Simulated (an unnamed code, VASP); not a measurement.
**Cross-check of NbTe2 between VASP and the unnamed code**

Aim: how closely do two programs agree when they are given the same cell, functional and k mesh? The cell is taken from a series of runs on this material, whose earlier steps may have relaxed, scaled, displaced or heated it; both programs get it as it stands.

Program: the unnamed code. Level of theory: plane waves, with VASP 6.6.1 beside it; PBEsol. Results are calculated unless marked as measured.

## (1) Set-up

The cell holds 3 atoms: 1 Nb and 2 Te. Its edges and angles: a = 3.584 Å, b = 3.584 Å, c = 30.424 Å, α = 90.0°, β = 90.0°, γ = 120.0°. It derives from NbTe2. Vacuum lies along c.

## (2) VASP: zone-centre phonons, PBEsol

Second derivatives magnify differences that forces hide, and they need a tight electronic threshold.

Lines of VASP's logs that name or quote its potential files are left out.

INCAR reads:

```
SYSTEM = NbTe2
PREC = Accurate
ENCUT = 500
EDIFF = 1E-08
NELM = 120
ISMEAR = 1
SIGMA = 0.2
LREAL = .FALSE.
ALGO = Normal
GGA = PS
NBANDS = 18
LASPH = .TRUE.
LORBIT = 11
LWAVE = .FALSE.
LCHARG = .FALSE.
ISIF = 2
LDIPOL = .TRUE.
IDIPOL = 3
DIPOL = 0.5 0.5 0.329
LVHAR = .TRUE.
IBRION = 8
GGA_COMPAT = .FALSE.
NELMDL = -8
KPAR = 2
```

POSCAR reads:

```
NbTe2
1.0
    3.5838147352      0.0000000000      0.0000000000
   -1.7919073676      3.1036746032      0.0000000000
    0.0000000000      0.0000000000     30.4240000000
Nb Te
1 2
Direct
    0.0000000000      0.0000000000      0.3286878780
    0.3333333333      0.6666666667      0.3898498279
    0.6666666667      0.3333333333      0.2675259281
```

KPOINTS reads:

```
Automatic mesh
0
Gamma
18 18 1
0 0 0
```

Potentials, in the order of the species: Nb_sv and Te (PBE family, release 64).

Started as:

```sh
$ mpirun -np 2 vasp_std
```

Numbers of over 12 decimals in the logs are rounded to 6 here.

What it wrote:

```text
[banner, memory and clock lines left out]
running    2 mpi-ranks, on    1 nodes
 distrk:  each k-point on    1 cores,    2 groups
 distr:  one band on    1 cores,    1 groups

 POSCAR found type information on POSCAR NbTe
 POSCAR found :  2 types and       3 ions
|                                                                             |
|               ----> ADVICE to this user running VASP <----                  |
|                                                                             |
|     You enforced a specific xc type in the INCAR file but a different       |
|     [... a line on the potential file left out ...]
|     I HOPE YOU KNOW WHAT YOU ARE DOING!                                     |
|                                                                             |

 LDA part: xc-table for (Slater+PW92), standard interpolation
 POSCAR, INCAR and KPOINTS ok, starting setup
 FFT: planning ... GRIDC
 FFT: planning ... GRID_SOFT
 FFT: planning ... GRID
 WAVECAR not read
 entering main loop
       N       E                     dE             d eps       ncg     rms          rms(c)
DAV:   1     0.137565564101E+03    0.13757E+03   -0.10514E+04  1852   0.959E+02
DAV:   2    -0.285014252777E+01   -0.14042E+03   -0.13812E+03  1822   0.232E+02
DAV:   3    -0.195368093156E+02   -0.16687E+02   -0.16562E+02  2622   0.666E+01
DAV:   4    -0.199942842320E+02   -0.45747E+00   -0.45392E+00  1838   0.121E+01
DAV:   5    -0.200231764739E+02   -0.28892E-01   -0.28759E-01  2422   0.284E+00
DAV:   6    -0.200235389446E+02   -0.36247E-03   -0.36231E-03  1800   0.360E-01
DAV:   7    -0.200235552043E+02   -0.16260E-04   -0.16256E-04  2254   0.694E-02
DAV:   8    -0.200235555696E+02   -0.36534E-06   -0.36529E-06  2056   0.104E-02    0.107E+01
DAV:   9    -0.194566944768E+02    0.56686E+00   -0.46042E+00  2080   0.138E+01    0.589E+00
DAV:  10    -0.194122024196E+02    0.44492E-01   -0.39492E+00  1918   0.957E+00    0.283E+00
DAV:  11    -0.192028891264E+02    0.20931E+00   -0.94804E-01  1908   0.583E+00    0.119E+00
DAV:  12    -0.192035907071E+02   -0.70158E-03   -0.10489E-01  2068   0.181E+00    0.560E-01
DAV:  13    -0.191989842518E+02    0.46065E-02   -0.24091E-02  1974   0.117E+00    0.165E-01
DAV:  14    -0.191987227758E+02    0.26148E-03   -0.14055E-03  2028   0.282E-01    0.841E-02
[...]
DAV:  24    -0.191996100108E+02   -0.35373E-05   -0.11011E-07  1614   0.121E-03    0.685E-04
DAV:  25    -0.191996123544E+02   -0.23436E-05   -0.48989E-08  1544   0.136E-03    0.336E-04
DAV:  26    -0.191996135251E+02   -0.11707E-05   -0.16080E-08  1512   0.810E-04    0.192E-04
DAV:  27    -0.191996142216E+02   -0.69649E-06   -0.97689E-09  1426   0.399E-04    0.117E-04
DAV:  28    -0.191996143776E+02   -0.15595E-06   -0.11635E-09  1352   0.268E-04    0.664E-05
DAV:  29    -0.191996144739E+02   -0.96315E-07   -0.74944E-10  1210   0.157E-04    0.340E-05
DAV:  30    -0.191996144881E+02   -0.14271E-07    0.36029E-10  1098   0.832E-05    0.188E-05
DAV:  31    -0.191996144981E+02   -0.99885E-08    0.39003E-10  1004   0.452E-05
   1 F= -.19199614E+02 E0= -.19198930E+02  d E =-.205402E-02
 Linear response reoptimize wavefunctions to high precision
DAV:   1    -0.191996145019E+02   -0.37362E-08    0.42640E-10  1156   0.354E-05
DAV:   2    -0.191996145019E+02   -0.50932E-10    0.46740E-10   914   0.201E-05
 Linear response DOF=           4
 Linear response progress:
  Degree of freedom:   1/  4
       N       E                     dE             d eps       ncg     rms          rms(c)
RMM:   1    -0.568256403198E+00   -0.56826E+00    0.63021E+00  3438   0.288E+01
RMM:   2    -0.485705950543E+00    0.82550E-01   -0.57431E-01  5177   0.540E+00    0.161E-01
RMM:   3    -0.486027406123E+00   -0.32146E-03   -0.42568E-02  6497   0.144E+00    0.939E-02
RMM:   4    -0.486713574230E+00   -0.68617E-03   -0.11236E-02  8129   0.490E-01    0.463E-02
RMM:   5    -0.487062002700E+00   -0.34843E-03   -0.10992E-03  8222   0.163E-01    0.326E-02
RMM:   6    -0.487029978050E+00    0.32025E-04   -0.38604E-04  7517   0.110E-01    0.166E-02
RMM:   7    -0.486953378192E+00    0.76600E-04   -0.10897E-04  8324   0.478E-02    0.503E-03
RMM:   8    -0.486879690737E+00    0.73687E-04   -0.50328E-05  8258   0.326E-02    0.317E-03
RMM:   9    -0.486877824145E+00    0.18666E-05   -0.31286E-05  8874   0.186E-02    0.194E-03
RMM:  10    -0.486881011779E+00   -0.31876E-05   -0.14221E-05  8430   0.120E-02    0.275E-04
RMM:  11    -0.486883828579E+00   -0.28168E-05   -0.89707E-06  8895   0.779E-03    0.304E-04
RMM:  12    -0.486885063587E+00   -0.12350E-05   -0.44137E-06  9074   0.545E-03    0.244E-04
RMM:  13    -0.486890930484E+00   -0.58669E-05   -0.25448E-06  8882   0.421E-03    0.247E-04
RMM:  14    -0.486890054092E+00    0.87639E-06   -0.11957E-06  8620   0.325E-03    0.338E-05
RMM:  15    -0.486889677689E+00    0.37640E-06   -0.21311E-06  8652   0.253E-03    0.702E-05
RMM:  16    -0.486889614979E+00    0.62710E-07   -0.16729E-06  9123   0.202E-03    0.101E-04
RMM:  17    -0.486889471399E+00    0.14358E-06   -0.12131E-06  8854   0.164E-03    0.131E-04
RMM:  18    -0.486890320789E+00   -0.84939E-06   -0.10930E-06  7770   0.139E-03    0.114E-04
RMM:  19    -0.486890859943E+00   -0.53915E-06    0.33754E-08  8168   0.114E-03    0.106E-04
RMM:  20    -0.486890972470E+00   -0.11253E-06   -0.87161E-07  8629   0.940E-04    0.113E-04
 first order change of Fermi-energy  -0.73863E-03
 force on displaced ion       1 direction 1 :  -7.020   0.000   0.000
 Linear response progress:
  Degree of freedom:   2/  4
       N       E                     dE             d eps       ncg     rms          rms(c)
RMM:   1    -0.691506707023E+00   -0.69151E+00    0.80727E+00  1434   0.300E+01
RMM:   2    -0.593707527947E+00    0.97799E-01   -0.50052E-01  2176   0.490E+00    0.443E-01
RMM:   3    -0.576325966171E+00    0.17382E-01   -0.12554E-01  2785   0.171E+00    0.310E-01
RMM:   4    -0.570832908000E+00    0.54931E-02   -0.11228E-02  2607   0.560E-01    0.102E-01
RMM:   5    -0.570908789872E+00   -0.75882E-04   -0.18135E-03  2933   0.206E-01    0.435E-02
RMM:   6    -0.571048041912E+00   -0.13925E-03   -0.43516E-04  3203   0.876E-02    0.370E-02
RMM:   7    -0.571072345099E+00   -0.24303E-04   -0.11258E-04  3204   0.500E-02    0.178E-02
RMM:   8    -0.571251539641E+00   -0.17919E-03   -0.11172E-04  2928   0.421E-02    0.777E-03
RMM:   9    -0.571282746724E+00   -0.31207E-04   -0.21942E-05  3461   0.173E-02    0.918E-03
RMM:  10    -0.571380757055E+00   -0.98010E-04   -0.12206E-05  3180   0.115E-02    0.237E-03
RMM:  11    -0.571442271854E+00   -0.61515E-04   -0.58964E-06  3070   0.870E-03    0.376E-03
RMM:  12    -0.571463061630E+00   -0.20790E-04   -0.11443E-05  3447   0.558E-03    0.206E-03
RMM:  13    -0.571501984225E+00   -0.38923E-04   -0.42012E-06  3206   0.521E-03    0.112E-03
RMM:  14    -0.571513642074E+00   -0.11658E-04   -0.35746E-06  3387   0.381E-03    0.106E-03
RMM:  15    -0.571508511272E+00    0.51308E-05   -0.41596E-06  3196   0.302E-03    0.870E-04
RMM:  16    -0.571500538194E+00    0.79731E-05    0.13861E-06  3316   0.212E-03    0.452E-04
RMM:  17    -0.571493364784E+00    0.71734E-05   -0.84412E-07  3267   0.165E-03    0.267E-04
RMM:  18    -0.571491748531E+00    0.16163E-05    0.30685E-07  3400   0.126E-03    0.219E-04
RMM:  19    -0.571491351894E+00    0.39664E-06   -0.19314E-06  3281   0.105E-03    0.101E-04
RMM:  20    -0.571491616152E+00   -0.26426E-06    0.63236E-07  3383   0.862E-04    0.305E-05
RMM:  21    -0.571491805296E+00   -0.18914E-06    0.11247E-08  3447   0.731E-04    0.795E-05
RMM:  22    -0.571491827853E+00   -0.22557E-07   -0.52378E-07  3574   0.625E-04    0.867E-05
RMM:  23    -0.571491873824E+00   -0.45971E-07    0.10495E-06  3522   0.547E-04    0.961E-05
RMM:  24    -0.571491727440E+00    0.14638E-06    0.87226E-08  3242   0.494E-04    0.862E-05
 first order change of Fermi-energy   0.95264E-01
 force on displaced ion       1 direction 3 :   0.000  -0.000 -46.083
 Linear response progress:
  Degree of freedom:   3/  4
       N       E                     dE             d eps       ncg     rms          rms(c)
RMM:   1    -0.425715540139E-01   -0.42572E-01   -0.22949E-02 14819   0.974E-01
RMM:   2    -0.384622342433E-01    0.41093E-02   -0.56756E-03 11873   0.360E-01    0.636E-02
RMM:   3    -0.385819157128E-01   -0.11968E-03   -0.69409E-04 13261   0.111E-01    0.353E-02
RMM:   4    -0.386152976574E-01   -0.33382E-04   -0.10961E-04 14529   0.387E-02    0.261E-02
RMM:   5    -0.386653973485E-01   -0.50100E-04   -0.26564E-05 13112   0.259E-02    0.260E-03
RMM:   6    -0.386580350721E-01    0.73623E-05   -0.79293E-06 14811   0.106E-02    0.149E-03
RMM:   7    -0.386542499707E-01    0.37851E-05   -0.19530E-06 15616   0.477E-03    0.486E-04
RMM:   8    -0.386535566138E-01    0.69336E-06   -0.54950E-07 15544   0.206E-03    0.353E-04
RMM:   9    -0.386534322024E-01    0.12441E-06   -0.99113E-08 15648   0.107E-03    0.184E-04
RMM:  10    -0.386534757383E-01   -0.43536E-07    0.10941E-07 16061   0.550E-04    0.802E-05
RMM:  11    -0.386535525569E-01   -0.76819E-07   -0.17135E-08 16243   0.299E-04    0.344E-05
RMM:  12    -0.386535840858E-01   -0.31529E-07    0.80046E-08 16280   0.173E-04    0.118E-05
RMM:  13    -0.386536025608E-01   -0.18475E-07   -0.38956E-08 16566   0.112E-04    0.511E-06
RMM:  14    -0.386536090492E-01   -0.64884E-08    0.50092E-08 16509   0.797E-05    0.189E-06
 first order change of Fermi-energy   0.17058E-03
 force on displaced ion       2 direction 1 :  -4.325  -0.001   0.001
 Linear response progress:
  Degree of freedom:   4/  4
       N       E                     dE             d eps       ncg     rms          rms(c)
RMM:   1    -0.118996266631E+00   -0.11900E+00   -0.81945E-02  3429   0.177E+00
RMM:   2    -0.849969100351E-01    0.33999E-01   -0.23015E-02  2778   0.623E-01    0.297E-01
RMM:   3    -0.791630504132E-01    0.58339E-02   -0.21393E-02  2785   0.481E-01    0.151E-01
RMM:   4    -0.774596787498E-01    0.17034E-02   -0.13876E-03  2629   0.198E-01    0.719E-02
RMM:   5    -0.775240875530E-01   -0.64409E-04   -0.25500E-04  3146   0.684E-02    0.620E-02
RMM:   6    -0.776164254086E-01   -0.92338E-04   -0.97714E-05  2904   0.506E-02    0.400E-02
RMM:   7    -0.777121292518E-01   -0.95704E-04   -0.55963E-05  2941   0.367E-02    0.558E-03
RMM:   8    -0.777515828192E-01   -0.39454E-04   -0.15806E-05  3178   0.156E-02    0.426E-03
RMM:   9    -0.777964470549E-01   -0.44864E-04   -0.38409E-06  3320   0.741E-03    0.398E-03
RMM:  10    -0.778496996213E-01   -0.53253E-04   -0.24009E-06  3011   0.510E-03    0.151E-03
RMM:  11    -0.778742346207E-01   -0.24535E-04   -0.92842E-07  3305   0.275E-03    0.702E-04
RMM:  12    -0.778956798978E-01   -0.21445E-04   -0.70821E-07  3028   0.210E-03    0.502E-04
RMM:  13    -0.778978965136E-01   -0.22166E-05   -0.50597E-07  3212   0.151E-03    0.262E-04
RMM:  14    -0.779001457951E-01   -0.22493E-05   -0.37732E-07  3023   0.105E-03    0.348E-04
[...]
RMM:  21    -0.778960397110E-01    0.58877E-07   -0.55467E-08  3100   0.746E-05    0.575E-06
RMM:  22    -0.778960970077E-01   -0.57297E-07   -0.21488E-08  3351   0.626E-05    0.317E-06
RMM:  23    -0.778961821859E-01   -0.85178E-07   -0.24884E-08  3215   0.586E-05    0.263E-06
RMM:  24    -0.778962380074E-01   -0.55821E-07   -0.13698E-08  3341   0.549E-05    0.116E-06
RMM:  25    -0.778963167250E-01   -0.78718E-07   -0.42813E-08  3062   0.544E-05    0.140E-06
RMM:  26    -0.778963454066E-01   -0.28682E-07   -0.71799E-09  2947   0.534E-05    0.547E-07
RMM:  27    -0.778963588581E-01   -0.13451E-07   -0.68979E-08  2746   0.531E-05    0.249E-07
RMM:  28    -0.778963635767E-01   -0.47187E-08   -0.45032E-08  2567   0.530E-05    0.360E-07
 first order change of Fermi-energy   0.25458E+00
 force on displaced ion       2 direction 3 :  -0.000   0.000  -4.493
 Linear response finished
```

OUTCAR, selected parts (step 2):

```text
ion  position               nearest neighbor table
   1  0.000  0.000  0.329-   3 2.78   2 2.78   3 2.78   2 2.78   3 2.78   2 2.78
   2  0.333  0.667  0.390-   1 2.78   1 2.78   1 2.78
   3  0.667  0.333  0.268-   1 2.78   1 2.78   1 2.78

  LATTYP: Found a hexagonal cell.
 ALAT       =     3.5838147352
 C/A-ratio  =     8.4892781151

 Subroutine GETGRP returns: Found 12 space group operations
 (whereof  6 operations were pure point group operations)

The static configuration has the point symmetry C_3v.
 The point group associated with its full space group is D_3d.

 Found     37 irreducible k-points:

   k-points           NKPTS =     37   k-points in BZ     NKDIM =     37   number of bands    NBANDS=     18

   dimension x,y,z NGX =    28 NGY =   28 NGZ =  224
   dimension x,y,z NGXF=    56 NGYF=   56 NGZF=  448

   ENCUT  =  500.0 eV  36.75 Ry    6.06 a.u.   6.53  6.53 55.47*2*pi/ulx,y,z

   NELECT =      25.0000    total number of electrons

 k-points in reciprocal lattice and weights: Automatic mesh
   0.00000000  0.00000000  0.00000000       0.003
   0.05555556  0.00000000  0.00000000       0.019
   0.11111111  0.00000000  0.00000000       0.019
   0.16666667  0.00000000  0.00000000       0.019
   0.22222222  0.00000000  0.00000000       0.019
   0.27777778  0.00000000  0.00000000       0.019
   0.33333333  0.00000000  0.00000000       0.019
   0.38888889  0.00000000  0.00000000       0.019
   0.44444444  0.00000000  0.00000000       0.019
[...]
0.33333333  0.27777778  0.00000000       0.037
   0.33333333  0.33333333  0.00000000       0.006

 dipolmoment           0.000000      0.000000     -0.000000 electrons x Angstroem

 average (electrostatic) potential at core
       1 -90.4672       2 -95.7810       3 -95.7810

  Total       -0.0187808     -0.0187808      0.0116322     -0.0000000      0.0000000      0.0000000
  in kB       -0.0889173     -0.0889173      0.0550723     -0.0000000      0.0000000      0.0000000
  external PRESSURE =      -0.0409208 kB  Pullay stress =       0.0000000 kB

  energy-cutoff  :      500.00
  volume of cell :      338.41
      direct lattice vectors                 reciprocal lattice vectors
     3.583814735  0.000000000  0.000000000     0.279032281  0.161099363  0.000000000
    -1.791907368  3.103674603  0.000000000     0.000000000  0.322198725  0.000000000
     0.000000000  0.000000000 30.424000000     0.000000000  0.000000000  0.032868788

 POSITION                                       TOTAL-FORCE (eV/Angst)
 -----------------------------------------------------------------------------------
      0.00000      0.00000     10.00000         0.000000      0.000000      0.000000
     -0.00000      2.06912     11.86079        -0.000000      0.000000      0.008734
      1.79191      1.03456      8.13921         0.000000     -0.000000     -0.008734
 -----------------------------------------------------------------------------------
    total drift:                                0.000000      0.000000      0.000005

 Eigenvectors and eigenvalues of the dynamical matrix
 ----------------------------------------------------

   1 f  =   11.373145 THz    71.459575 2PiTHz  379.367268 cm-1    47.035525 meV
             X         Y         Z           dx          dy          dz
      0.000000  0.000000 10.000000    -0.000000    0.000000    0.970924
     -0.000000  2.069116 11.860791    -0.000000    0.000000   -0.169272
      1.791907  1.034558  8.139209     0.000000   -0.000000   -0.169272

   2 f  =    5.017940 THz    31.528646 2PiTHz  167.380454 cm-1    20.752522 meV
             X         Y         Z           dx          dy          dz
      0.000000  0.000000 10.000000     0.000004    0.856396   -0.000000
     -0.000000  2.069116 11.860791    -0.000002   -0.365093   -0.000000
      1.791907  1.034558  8.139209    -0.000002   -0.365093    0.000000

   3 f  =    5.017940 THz    31.528646 2PiTHz  167.380454 cm-1    20.752522 meV
             X         Y         Z           dx          dy          dz
      0.000000  0.000000 10.000000     0.856396   -0.000004    0.000000
     -0.000000  2.069116 11.860791    -0.365093    0.000002    0.000000
      1.791907  1.034558  8.139209    -0.365093    0.000002   -0.000000

   4 f  =    4.643821 THz    29.177987 2PiTHz  154.901193 cm-1    19.205292 meV
             X         Y         Z           dx          dy          dz
      0.000000  0.000000 10.000000     0.000000   -0.000000   -0.000000
     -0.000000  2.069116 11.860791    -0.000000    0.000000   -0.707107
      1.791907  1.034558  8.139209     0.000000   -0.000000    0.707107

   5 f  =    3.139618 THz    19.726803 2PiTHz  104.726393 cm-1    12.984412 meV
             X         Y         Z           dx          dy          dz
      0.000000  0.000000 10.000000    -0.000000   -0.000000   -0.000000
     -0.000000  2.069116 11.860791     0.000005    0.707107    0.000000
      1.791907  1.034558  8.139209    -0.000005   -0.707107   -0.000000

   6 f  =    3.139618 THz    19.726803 2PiTHz  104.726393 cm-1    12.984412 meV
             X         Y         Z           dx          dy          dz
      0.000000  0.000000 10.000000    -0.000000    0.000000    0.000000
     -0.000000  2.069116 11.860791     0.707107   -0.000005   -0.000000
      1.791907  1.034558  8.139209    -0.707107    0.000005    0.000000

   7 f/i=    0.001773 THz     0.011140 2PiTHz    0.059140 cm-1     0.007332 meV
             X         Y         Z           dx          dy          dz
      0.000000  0.000000 10.000000    -0.311782   -0.411555    0.000000
     -0.000000  2.069116 11.860791    -0.365673   -0.482691    0.000000
      1.791907  1.034558  8.139209    -0.365673   -0.482691    0.000000

   8 f/i=    0.001773 THz     0.011140 2PiTHz    0.059140 cm-1     0.007332 meV
             X         Y         Z           dx          dy          dz
      0.000000  0.000000 10.000000     0.411555   -0.311782   -0.000000
     -0.000000  2.069116 11.860791     0.482691   -0.365673   -0.000000
      1.791907  1.034558  8.139209     0.482691   -0.365673   -0.000000

   9 f/i=    3.532672 THz    22.196436 2PiTHz  117.837270 cm-1    14.609953 meV
             X         Y         Z           dx          dy          dz
      0.000000  0.000000 10.000000     0.000000   -0.000000    0.239387
     -0.000000  2.069116 11.860791     0.000000   -0.000000    0.686547
      1.791907  1.034558  8.139209     0.000000   -0.000000    0.686547

 ELASTIC MODULI CONTR FROM IONIC RELAXATION (kBar)
 Direction    XX          YY          ZZ          XY          YZ          ZX
 --------------------------------------------------------------------------------
 XX         -93.0268    -52.4020   -164.6520     -0.0000     59.6908      0.0000
 YY         -52.4020    -93.0268   -164.6520     -0.0000    -59.6908      0.0000
 ZZ        -164.6520   -164.6520   -372.8324     -0.0000     -0.0000      0.0000
 XY          -0.0000     -0.0000     -0.0000    -20.3124     -0.0000     51.2198
 YZ          59.6908    -59.6908     -0.0000     -0.0000   -175.4096      0.0000
 ZX           0.0000      0.0000      0.0000     51.2198      0.0000   -129.1560
 --------------------------------------------------------------------------------

 vacuum level on the upper side and lower side of the slab         2.923         2.923
```

This run has no spin polarisation. Its electron count is odd, so without a moment it is a metal by construction. Energies printed during the response cycles are not total energies of the cell. The PAW data sets were made with PBE, which is usual practice but a small mismatch for other functionals.

## A fault in the set-up: the dipole correction in a response run

The input of VASP's phonon run in step 2 combines linear response (IBRION = 8) with the dipole correction (LDIPOL). VASP doesn't warn of that, but in this version the combination can spoil the modes that move atoms along the normal. The modes show it: a free slab can be moved in any direction at no cost, so three of them must be zero, yet only two lie within 10 cm⁻¹ of zero.

The rerun leaves the dipole correction out. Changes to INCAR:

```diff
-LDIPOL = .TRUE.
-IDIPOL = 3
-DIPOL = 0.5 0.5 0.329
-LVHAR = .TRUE.
-KPAR = 2
+KPAR = 8
```

KPAR shares the k points among the ranks. The runs side by side:

| run | LDIPOL |
| --- | --- |
| first run | on |
| rerun | off |
| finite displacements | on |

The modes in cm⁻¹, with imaginary ones negative and each column sorted, so that a row need not be the same vibration throughout:

| no. | first run | rerun | finite displacements |
| --- | --- | --- | --- |
| 1 | -117.8 | -0.1 | 0.0 |
| 2 | -0.1 | -0.1 | 0.0 |
| 3 | -0.1 | 0.0 | 0.0 |
| 4 | 104.7 | 104.7 | 104.7 |
| 5 | 104.7 | 104.7 | 104.7 |
| 6 | 154.9 | 154.9 | 154.9 |
| 7 | 167.4 | 167.1 | 165.2 |
| 8 | 167.4 | 167.1 | 165.2 |
| 9 | 379.4 | 280.8 | 280.7 |

Finite displacements (IBRION = 6) are an independent check, and do work with the dipole correction. Row by row, the rerun and that check differ by at most 2.0 cm⁻¹. Differences are taken before rounding. The first run was on 2 MPI ranks of Intel Xeon Platinum 8375C at 2.90GHz (Ice Lake), shared host. The new runs used another build of VASP 6.6.1, on 8 MPI ranks of AMD EPYC (Zen 3) in a virtual machine, shared host.

Row by row, the first run and the rerun differ most at no. 1 (-117.8 against -0.1 cm⁻¹) and no. 9 (379.4 against 280.8 cm⁻¹). These values supersede the first ones. Other numbers and conclusions above still rest on the first settings, and may be off too.

[end of part 1 of 2]

[Lines on the potential files, build, host, timing and source positions are cut from VASP's logs without a mark.]

[Logs are printed without paths, hosts, clocks, repeated set-up lines and the standing remarks that a program may print on its own settings, such as how far it seeks lower states.]

[Hosts, paths, dates, database ids (printed as entryN), source tags and the programs' standing remarks are cut or masked in the printed files.]

[VASP runs that did not converge can be left out without a line of their own.]
